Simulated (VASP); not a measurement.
# SnO (Pm-3m) in VASP: settings compared

The runs below take SnO through G0W0 quasiparticle levels, with PBE, LDA.

Everything below comes from runs of VASP 6.6.1. Logs are shortened: lines on timing, memory, paths and dates and some standing lists are left out, and cuts for length are marked.

### Step 1. The cell of the first run

The structure is cubic, space group Pm-3m (No. 221). The conventional cell has a = 3.103 Å, b = 3.103 Å, c = 3.103 Å, α = 90.00°, β = 90.00°, γ = 90.00°. Within 3.5 Å of Sn (site symmetry m-3m) lie 8 O at 2.69 Å and 6 Sn at 3.10 Å. O (site symmetry m-3m) has 8 Sn at 2.69 Å and 6 O at 3.10 Å within 3.5 Å.

### Step 2. G0W0 quasiparticle levels, PBE

The input, POSCAR:

```
SnO
1.0
    3.1034067823      0.0000000000      0.0000000000
    0.0000000000      3.1034067823      0.0000000000
    0.0000000000      0.0000000000      3.1034067823
Sn O
1 1
Direct
    0.0000000000      0.0000000000      0.0000000000
    0.5000000000      0.5000000000      0.5000000000
```

The input, INCAR.step1:

```
PREC = Accurate
ENCUT = 500
EDIFF = 1E-8
ISMEAR = 0
SIGMA = 0.01
LREAL = F
LASPH = T
NELM = 80
ALGO = Normal
LWAVE = T
LCHARG = F
GGA = PE
```

The input, INCAR.step2:

```
PREC = Accurate
ENCUT = 500
EDIFF = 1E-8
ISMEAR = 0
SIGMA = 0.01
LREAL = F
LASPH = T
NELM = 1
ALGO = Exact
LWAVE = T
LCHARG = F
GGA = PE
NBANDS = 70
LOPTICS = T
ISTART = 1
```

The input, INCAR.step3:

```
PREC = Accurate
ENCUT = 500
EDIFF = 1E-8
ISMEAR = 0
SIGMA = 0.01
LREAL = F
LASPH = T
ALGO = EVGW0
LWAVE = F
LCHARG = F
GGA = PE
NELMGW = 1
NBANDS = 70
ENCUTGW = 80.0
NOMEGA = 48
PRECFOCK = Fast
ISTART = 1
NBANDSGW = 18
```

The input, KPOINTS:

```
Automatic mesh
0
Gamma
  4 4 4
```

Potentials or basis: VASP PAW PBE potentials, release 64 (Sn_d_GW, O_GW).

On the command line:

```
$ cat potpaw_PBE.64/Sn_d_GW/POTCAR potpaw_PBE.64/O_GW/POTCAR > POTCAR
$ cp INCAR.step1 INCAR
$ mpirun -np 1 vasp_std > vasp.out
$ cp INCAR.step2 INCAR
$ mpirun -np 1 vasp_std > vasp.out
$ cp INCAR.step3 INCAR
$ mpirun -np 1 vasp_std > vasp.out
```

OUTCAR:

```text
PREC = Accurate
   ENCUT = 500
   EDIFF = 1E-8
   ISMEAR = 0
   LREAL = F
   LASPH = T
   GGA = PE
   NELMGW = 1
   ENCUTGW = 80.0
   PRECFOCK = Fast
   ISTART = 1

 ion  position               nearest neighbor table
   1  0.000  0.000  0.000-
   2  0.500  0.500  0.500-

  LATTYP: Found a simple cubic cell.
 ALAT       =     3.1034067823

  Lattice vectors:

 A1 = (   3.1034067823,   0.0000000000,   0.0000000000)
 A2 = (   0.0000000000,   3.1034067823,   0.0000000000)
 A3 = (   0.0000000000,   0.0000000000,   3.1034067823)

Analysis of symmetry for initial positions (statically):
=====================================================================
 Subroutine PRICEL returns:
 Original cell was already a primitive cell.

 Routine SETGRP: Setting up the symmetry group for a
 simple cubic supercell.

 Subroutine GETGRP returns: Found 48 space group operations
 (whereof 48 operations were pure point group operations)
 out of a pool of 48 trial point group operations.

The static configuration has the point symmetry O_h .

Analysis of symmetry for dynamics (positions and initial velocities):
=====================================================================
 Subroutine PRICEL returns:
 Original cell was already a primitive cell.

 Routine SETGRP: Setting up the symmetry group for a
 simple cubic supercell.

 Subroutine GETGRP returns: Found 48 space group operations
 (whereof 48 operations were pure point group operations)
 out of a pool of 48 trial point group operations.

The dynamic configuration has the point symmetry O_h .

 Subroutine INISYM returns: Found 48 space group operations
 (whereof 48 operations are pure point group operations),
 and found     1 'primitive' translations

----------------------------------------------------------------------------------------

                                     Primitive cell

  volume of cell :      29.8893

  direct lattice vectors                    reciprocal lattice vectors
     3.103406782  0.000000000  0.000000000     0.322226530  0.000000000  0.000000000
     0.000000000  3.103406782  0.000000000     0.000000000  0.322226530  0.000000000
     0.000000000  0.000000000  3.103406782     0.000000000  0.000000000  0.322226530

  length of vectors
     3.103406782  3.103406782  3.103406782     0.322226530  0.322226530  0.322226530

  position of ions in fractional coordinates (direct lattice)
     0.000000000  0.000000000  0.000000000
     0.500000000  0.500000000  0.500000000

  ion indices of the primitive-cell ions
   primitive index   ion index
                 1           1
                 2           2

----------------------------------------------------------------------------------------

 KPOINTS: Automatic mesh

Automatic generation of k-mesh.
 Grid dimensions read from file:
 generate k-points for:    4    4    4

 Generating k-lattice:

  Cartesian coordinates                     Fractional coordinates (reciprocal lattice)
     0.080556633  0.000000000  0.000000000     0.250000000  0.000000000  0.000000000
     0.000000000  0.080556633  0.000000000     0.000000000  0.250000000  0.000000000
     0.000000000  0.000000000  0.080556633     0.000000000  0.000000000  0.250000000

  Length of vectors
     0.080556633  0.080556633  0.080556633

  Shift w.r.t. Gamma in fractional coordinates (k-lattice)
     0.000000000  0.000000000  0.000000000

 Subroutine IBZKPT returns following result:
 ===========================================

 Found     10 irreducible k-points:

 Following reciprocal coordinates:
            Coordinates               Weight
  0.000000  0.000000  0.000000      1.000000
  0.250000  0.000000  0.000000      6.000000
  0.500000  0.000000  0.000000      3.000000
  0.250000  0.250000  0.000000     12.000000
  0.500000  0.250000  0.000000     12.000000
  0.500000  0.500000  0.000000      3.000000
  0.250000  0.250000  0.250000      8.000000
  0.500000  0.250000  0.250000     12.000000
  0.500000  0.500000  0.250000      6.000000
  0.500000  0.500000  0.500000      1.000000
   k-points           NKPTS =     10   k-points in BZ     NKDIM =     64   number of bands    NBANDS=     70
   number of dos      NEDOS =    301   number of ions     NIONS =      2
   total plane-waves  NPLWV =  13824
   dimension x,y,z NGX =    24 NGY =   24 NGZ =   24
   dimension x,y,z NGXF=    48 NGYF=   48 NGZF=   48
   ions per type =               1   1
   NGX,Y,Z   is equivalent  to a cutoff of  12.86, 12.86, 12.86 a.u.
   NGXF,Y,Z  is equivalent  to a cutoff of  25.71, 25.71, 25.71 a.u.
 SYSTEM =  unknown system
   PREC   = accura    normal or accurate (medium, high low for compatibility)
   ISTART =      1    job   : 0-new  1-cont  2-samecut
   ICHARG =      0    charge: 1-file 2-atom 10-const
   ISPIN  =      1    spin polarized calculation?
   LNONCOLLINEAR =      F non collinear calculations
   LSORBIT =      F    spin-orbit coupling
   LASPH  =      T    aspherical Exc in radial PAW
   ENCUT  =  500.0 eV  36.75 Ry    6.06 a.u.   5.66  5.66  5.66*2*pi/ulx,y,z
   NELM   =     60;   NELMIN=  2; NELMDL=  0     # of ELM steps
   EDIFF  = 0.1E-07   stopping-criterion for ELM
   LREAL  =      F    real-space projection
   EDIFFG = 0.1E-06   stopping-criterion for IOM
   NSW    =      0    number of steps for IOM
   IBRION =     -1    ionic relax: 0-MD 1-quasi-New 2-CG
   NFREE  =      0    steps in history (QN), initial steepest desc. (CG)
   ISIF   =      0    stress and relaxation
   ISYM   =      3    0-nonsym 1-usesym 2-fastsym
   POTIM  = 0.5000    time-step for ionic-motion
   TEBEG  =    0.0;   TEEND  =   0.0 temperature during run
   PSTRESS=    0.0 pullay stress
   NELECT =      20.0000    total number of electrons
   NUPDOWN=      -1.0000    fix difference up-down
   EMIN   =  10.00;   EMAX   =-10.00  energy-range for DOS
   EFERMI =   0.00;   METHOD = LEGACY
   ISMEAR =     0;   SIGMA  =   0.01  broadening in eV -4-tet -1-fermi 0-gaus
   EFERMI_NEDOS =   21; number of points for ismear=-14 and -15
   IALGO  =     38    algorithm
   IMIX   =      4    mixing-type and parameters
     AMIX     =   0.40;   BMIX     =  1.00
     AMIX_MAG =   1.60;   BMIX_MAG =  1.00
  volume/ion in A,a.u.               =      14.94       100.85
  Fermi-wavevector in a.u.,A,eV,Ry     =   1.431900  2.705899 27.896550  2.050339
  Thomas-Fermi vector in A             =   2.551586
   LORBIT       =      0    0 simple, 1 ext, 2 COOP (PROOUT), +10 PAW based schemes
   GGA     = PE    functional components
   LHFCALC =     T    Hartree Fock is set to
   PRECFOCK=fast      Normal, Fast or Accurate (Low or Medium for compatibility)
   ENCUT4O =  -1.0   cutoff for four orbital integrals eV
   NKREDX  =     1    reduce k-point grid by
   NKREDY  =     1    reduce k-point grid by
   NKREDZ  =     1    reduce k-point grid by
   AEXX    =    1.0000 exact exchange contribution
   HFSCREEN=    0.0000 screening length (either q_TF or 0.3 A-1)
   HFSCREENC=   0.0000 screening length for correlation (either q_TF or 0.3 A-1)
   ENCUTFOCK=  -1.0 apply spherical cutoff to Coloumb kernel
   IVDW    =     0    specifies the selected vdW correction
   LEPSILON=     F    determine dielectric tensor
   LRPA    =     F    only Hartree local field effects (RPA)
   LRPAFORCE           =     F    calculate RPA forces
   ENCUTGW             =  80.0    cutoff for response function in eV
   ENCUTGWSOFT         =  64.0    soft cutoff for Coulomb kernel in GW response function in eV
   ENCUTLF             =  -1.0    cutoff for local field effects
   NELMGW              =     1    number of iterations in solving QP/BSE equation
   NELMHF              =     1    number of iterations in the inner HF iteration
   NKREDLFX            =     1    NKREDLFY  =   1   NKREDLFZ  =   1
 non-spin polarized calculation
 Gauss-broadening in eV      SIGMA  =   0.01
  energy-cutoff  :      500.00
  volume of cell :       29.89
 maximum number of plane-waves:       770
 NGX is ok and might be reduce to    24
  NGX = 14; NGY = 14; NGZ = 14
   NGX = 11   NGY = 11   NGZ = 11
 maximum number of plane-waves:        57
 NGX is ok and might be reduce to    10

 QP shifts <psi_nk| G(iteration)W_0 |psi_nk>: iteration 1
 for sc-GW calculations column KS-energies equals QP-energies in previous step
 and V_xc(KS)=  KS-energies - (<T + V_ion + V_H > + <T+V_H+V_ion>^1  + <V_x>^1)

 k-point   1 :       0.0000    0.0000    0.0000
  band No.  KS-energies  QP-energies   sigma(KS)   V_xc(KS)     V^pw_x(r,r')   Z            occupation Imag(sigma)

      1     -15.5168     -17.9388     -20.8513     -17.3414     -26.9120       0.6901       2.0000       0.3554
      2     -15.5168     -17.9388     -20.8513     -17.3414     -26.9120       0.6901       2.0000       0.3554
      3     -15.1393     -17.6134     -21.1605     -17.5949     -27.1779       0.6939       2.0000       0.3108
      4     -15.1393     -17.6134     -21.1605     -17.5949     -27.1779       0.6939       2.0000       0.3108
      5     -15.1393     -17.6134     -21.1605     -17.5949     -27.1779       0.6939       2.0000       0.3108
      6     -11.8552     -12.1917     -18.3607     -17.7982     -29.0489       0.5984       2.0000       1.6075
[... 10 lines left out ...]
     17      25.7415      26.1674      -9.5275     -10.0893      -2.9513       0.7581       0.0000      -0.6961
     18      25.7415      26.1674      -9.5275     -10.0893      -2.9513       0.7581       0.0000      -0.6961

 k-point   2 :       0.2500    0.0000    0.0000
  band No.  KS-energies  QP-energies   sigma(KS)   V_xc(KS)     V^pw_x(r,r')   Z            occupation Imag(sigma)

      1     -15.5084     -17.9330     -20.8603     -17.3507     -26.9185       0.6909       2.0000       0.3521
      2     -15.3810     -17.8193     -20.9510     -17.4258     -26.9854       0.6916       2.0000       0.3501
      3     -15.1871     -17.6587     -21.1178     -17.5565     -27.1504       0.6940       2.0000       0.3238
      4     -15.1871     -17.6587     -21.1178     -17.5565     -27.1504       0.6940       2.0000       0.3238
      5     -15.1353     -17.6113     -21.1638     -17.5982     -27.1803       0.6944       2.0000       0.3107
      6     -11.5197     -11.8755     -18.8929     -18.2949     -29.5679       0.5949       2.0000       1.4887
[... 10 lines left out ...]
     17      24.0290      24.4202     -10.4742     -10.9838      -3.9155       0.7674       0.0000      -0.9245
     18      24.0290      24.4202     -10.4742     -10.9838      -3.9155       0.7674       0.0000      -0.9245

 k-point   3 :       0.5000    0.0000    0.0000
  band No.  KS-energies  QP-energies   sigma(KS)   V_xc(KS)     V^pw_x(r,r')   Z            occupation Imag(sigma)
[... 133 lines left out ...]
      1     -15.3946     -17.8046     -20.8760     -17.3890     -27.0651       0.6911       2.0000       0.4054
      2     -15.2829     -17.7426     -21.0235     -17.4734     -27.0835       0.6928       2.0000       0.3488
      3     -15.2829     -17.7426     -21.0235     -17.4734     -27.0835       0.6928       2.0000       0.3488
      4     -15.2149     -17.6679     -21.0836     -17.5496     -27.0818       0.6941       2.0000       0.3239
      5     -15.0614     -17.5301     -21.2104     -17.6642     -27.1797       0.6962       2.0000       0.3072
      6     -10.4733     -10.9034     -20.5487     -19.8276     -31.0659       0.5966       2.0000       1.2013
[... 10 lines left out ...]
     17      27.7239      28.7583     -11.7348     -13.0507      -5.0865       0.7861       0.0000      -1.0750
     18      27.9910      28.5896      -9.9054     -10.6816      -3.3177       0.7711       0.0000      -0.9752

 k-point  10 :       0.5000    0.5000    0.5000
  band No.  KS-energies  QP-energies   sigma(KS)   V_xc(KS)     V^pw_x(r,r')   Z            occupation Imag(sigma)

      1     -15.3462     -17.8054     -20.9654     -17.4164     -27.0449       0.6929       2.0000       0.3740
      2     -15.3462     -17.8054     -20.9654     -17.4164     -27.0449       0.6929       2.0000       0.3740
      3     -15.3462     -17.8054     -20.9654     -17.4164     -27.0449       0.6929       2.0000       0.3740
      4     -15.0586     -17.5328     -21.2143     -17.6664     -27.1816       0.6974       2.0000       0.3086
      5     -15.0586     -17.5328     -21.2143     -17.6664     -27.1816       0.6974       2.0000       0.3086
      6     -10.4277     -10.8196     -20.5637     -19.8985     -31.1829       0.5891       2.0000       1.2064
[... 10 lines left out ...]
     17      26.0416      26.8819     -11.5213     -12.5739      -5.0990       0.7984       0.0000      -0.8636
     18      31.8756      33.1504     -10.4750     -12.1054      -3.9141       0.7819       0.0000      -1.1388
```

It took 3 min on 1 thread of Intel Xeon 8259CL, shared host; peak memory 0.29 GiB.

Results:

```yaml
Band_gap_on_the_k_mesh_mean-field_level: 0.48 eV, indirect (least direct gap 1.18 eV)
Quasiparticle_gap: 0.20 eV
Least_direct_quasiparticle_gap: 1.44 eV
```

Caveat: the k points lie up to 0.51 Å⁻¹ apart; screening cutoff and mesh are small and nothing is extrapolated, so the quasiparticle values aren't converged; spin-orbit coupling is left out, which moves the levels of the heavy elements. A k mesh can miss the band edges.

### Step 3. G0W0 quasiparticle levels, LDA

POSCAR is that of step 2.

The input, INCAR.step1:

```
SYSTEM = SnO
PREC = Accurate ; ENCUT = 500
EDIFF = 1E-8 ; ISMEAR = 0
SIGMA = 0.01 ; LREAL = .False.
LASPH = .True. ; NELM = 80
ALGO = Normal ; LWAVE = .True.
LCHARG = .False.
```

The input, INCAR.step2:

```
SYSTEM = SnO
PREC = Accurate ; ENCUT = 500
EDIFF = 1E-8 ; ISMEAR = 0
SIGMA = 0.01 ; LREAL = .False.
LASPH = .True. ; NELM = 1
ALGO = Exact ; LWAVE = .True.
LCHARG = .False. ; NBANDS = 70
LOPTICS = .True. ; ISTART = 1
```

The input, INCAR.step3:

```
SYSTEM = SnO
PREC = Accurate ; ENCUT = 500
EDIFF = 1E-8 ; ISMEAR = 0
SIGMA = 0.01 ; LREAL = .False.
LASPH = .True. ; ALGO = EVGW0
LWAVE = .False. ; LCHARG = .False.
NELMGW = 1 ; NBANDS = 70
ENCUTGW = 80.0 ; NOMEGA = 48
PRECFOCK = Fast ; ISTART = 1
NBANDSGW = 18
```

The input, KPOINTS:

```
Automatic mesh
0
Gamma
  4 4 4
  0 0 0
```

Potentials or basis: VASP PAW LDA potentials, release 64 (Sn_d_GW, O_GW).

On the command line:

```
$ cat potpaw_LDA.64/Sn_d_GW/POTCAR potpaw_LDA.64/O_GW/POTCAR > POTCAR
$ cp INCAR.step1 INCAR
$ mpirun -np 1 vasp_std > vasp.out
$ cp INCAR.step2 INCAR
$ mpirun -np 1 vasp_std > vasp.out
$ cp INCAR.step3 INCAR
$ mpirun -np 1 vasp_std > vasp.out
```

OUTCAR:

```text
SYSTEM = SnO
   PREC = Accurate
   ENCUT = 500
   EDIFF = 1E-8
   ISMEAR = 0
   LREAL = .False.
   LASPH = .True.
   NELMGW = 1
   ENCUTGW = 80.0
   PRECFOCK = Fast
   ISTART = 1

 ion  position               nearest neighbor table
   1  0.000  0.000  0.000-
   2  0.500  0.500  0.500-

  LATTYP: Found a simple cubic cell.
 ALAT       =     3.1034067823

  Lattice vectors:

 A1 = (   3.1034067823,   0.0000000000,   0.0000000000)
[... 152 lines left out ...]
   LRPA    =     F    only Hartree local field effects (RPA)
   LRPAFORCE           =     F    calculate RPA forces
   ENCUTGW             =  80.0    cutoff for response function in eV
   ENCUTGWSOFT         =  64.0    soft cutoff for Coulomb kernel in GW response function in eV
   ENCUTLF             =  -1.0    cutoff for local field effects
   NELMGW              =     1    number of iterations in solving QP/BSE equation
   NELMHF              =     1    number of iterations in the inner HF iteration
   NKREDLFX            =     1    NKREDLFY  =   1   NKREDLFZ  =   1
 non-spin polarized calculation
 Gauss-broadening in eV      SIGMA  =   0.01
  energy-cutoff  :      500.00
  volume of cell :       29.89
 maximum number of plane-waves:       770
 NGX is ok and might be reduce to    24
  NGX = 14; NGY = 14; NGZ = 14
   NGX = 11   NGY = 11   NGZ = 11
 maximum number of plane-waves:        57
 NGX is ok and might be reduce to    10

 QP shifts <psi_nk| G(iteration)W_0 |psi_nk>: iteration 1
 for sc-GW calculations column KS-energies equals QP-energies in previous step
 and V_xc(KS)=  KS-energies - (<T + V_ion + V_H > + <T+V_H+V_ion>^1  + <V_x>^1)

 k-point   1 :       0.0000    0.0000    0.0000
  band No.  KS-energies  QP-energies   sigma(KS)   V_xc(KS)     V^pw_x(r,r')   Z            occupation Imag(sigma)

      1     -15.6575     -18.0661     -20.7888     -17.3011     -26.8603       0.6906       2.0000       0.3538
      2     -15.6575     -18.0661     -20.7888     -17.3011     -26.8603       0.6906       2.0000       0.3538
      3     -15.2740     -17.7459     -21.1024     -17.5425     -27.1301       0.6944       2.0000       0.3095
      4     -15.2740     -17.7459     -21.1024     -17.5425     -27.1301       0.6944       2.0000       0.3095
      5     -15.2740     -17.7459     -21.1024     -17.5425     -27.1301       0.6944       2.0000       0.3095
      6     -11.8709     -12.2599     -18.0729     -17.4315     -28.6676       0.6065       2.0000       1.6204
[... 195 lines left out ...]
      4     -15.1889     -17.6656     -21.1588     -17.6094     -27.1357       0.6978       2.0000       0.3069
      5     -15.1889     -17.6656     -21.1588     -17.6094     -27.1357       0.6978       2.0000       0.3069
      6     -10.3373     -10.8885     -20.4353     -19.4981     -30.9619       0.5882       2.0000       1.1888
[... 10 lines left out ...]
     17      25.7159      26.8304     -11.5748     -12.9801      -5.1387       0.7931       0.0000      -0.8590
     18      31.4793      33.1318     -10.4877     -12.6081      -3.9306       0.7794       0.0000      -1.1266
```

OUTCAR.step2:

```text
SYSTEM = SnO
   PREC = Accurate
   ENCUT = 500
   EDIFF = 1E-8
[... 789 lines left out ...]
  --------------------------------------------------------------------------------------------------------------
     0.00000    29.80421    29.80421    29.80421     0.00000    -0.00000     0.00000
     1.24824    14.05503    14.05503    14.05503     0.00000    -0.00000     0.00000
     2.49649    15.74793    15.74793    15.74793     0.00000    -0.00000    -0.00000
     3.74473   -29.67372   -29.67372   -29.67372     0.00000     0.00000     0.00000
     4.99297    -6.95224    -6.95224    -6.95224    -0.00000    -0.00000     0.00000
     6.24122    -5.63301    -5.63301    -5.63301    -0.00000    -0.00000     0.00000
[... 92 lines left out ...]
   122.32786     0.91861     0.91861     0.91861     0.00000     0.00000    -0.00000
   123.57611     0.92067     0.92067     0.92067     0.00000     0.00000    -0.00000
```

Wall time 85 s (1 thread of Intel Xeon 6975P-C (Granite Rapids), shared host); peak memory 0.28 GiB.

What came out:

| Quantity | Value |
| --- | --- |
| Band gap on the k mesh, mean-field level | 0.42 eV, indirect (least direct gap 1.23 eV) |
| Quasiparticle gap | 0.37 eV |
| Least direct quasiparticle gap | 1.50 eV |

Caveat: the k points lie up to 0.51 Å⁻¹ apart; screening cutoff and mesh are small and nothing is extrapolated, so the quasiparticle values aren't converged; spin-orbit coupling is left out, which moves the levels of the heavy elements.

Refining the calculation:

There is a warning in the output of the VASP runs behind these results:

```
Automatic setting of frequency mesh for GW failed. Frequency mesh
properly not suitable for determining QP energies. Consider
increasing number of kpoints.
```

The frequency grid is too coarse. The warning speaks of k-points, but it appears when OMEGAMAX/NOMEGA is more than about half the Kohn–Sham gap, and a denser frequency grid ends it on the same k mesh.

Each run in the table below was done again with the change shown and all else as before, and then once more to test whether that is enough. The warning no longer appears.

| run | change | quantity | first run | second run | third run |
| --- | --- | --- | --- | --- | --- |
| SnO, LDA, 4×4×4 mesh | NOMEGA 48 → 160, OMEGAMAX default → 30, then NOMEGA 256 | quasiparticle gap (eV) | 0.37 | 0.38 | 0.37 |
| SnO, PBE, 4×4×4 mesh | NOMEGA 48 → 144, OMEGAMAX default → 30, then NOMEGA 240 | quasiparticle gap (eV) | 0.20 | 0.22 | 0.21 |

The first change moves the values by up to 0.02 eV, and the next by up to 0.01 eV, which is a guide to the uncertainty that this setting still leaves. The k mesh, the bands and the response cutoff are unchanged, so this says nothing about their convergence.

All runs used VASP 6.6.1, the later ones in a build with local bug fixes that don't change this comparison. The second runs took 85 s to 149 s each on one core of an Intel Xeon, on a shared host.
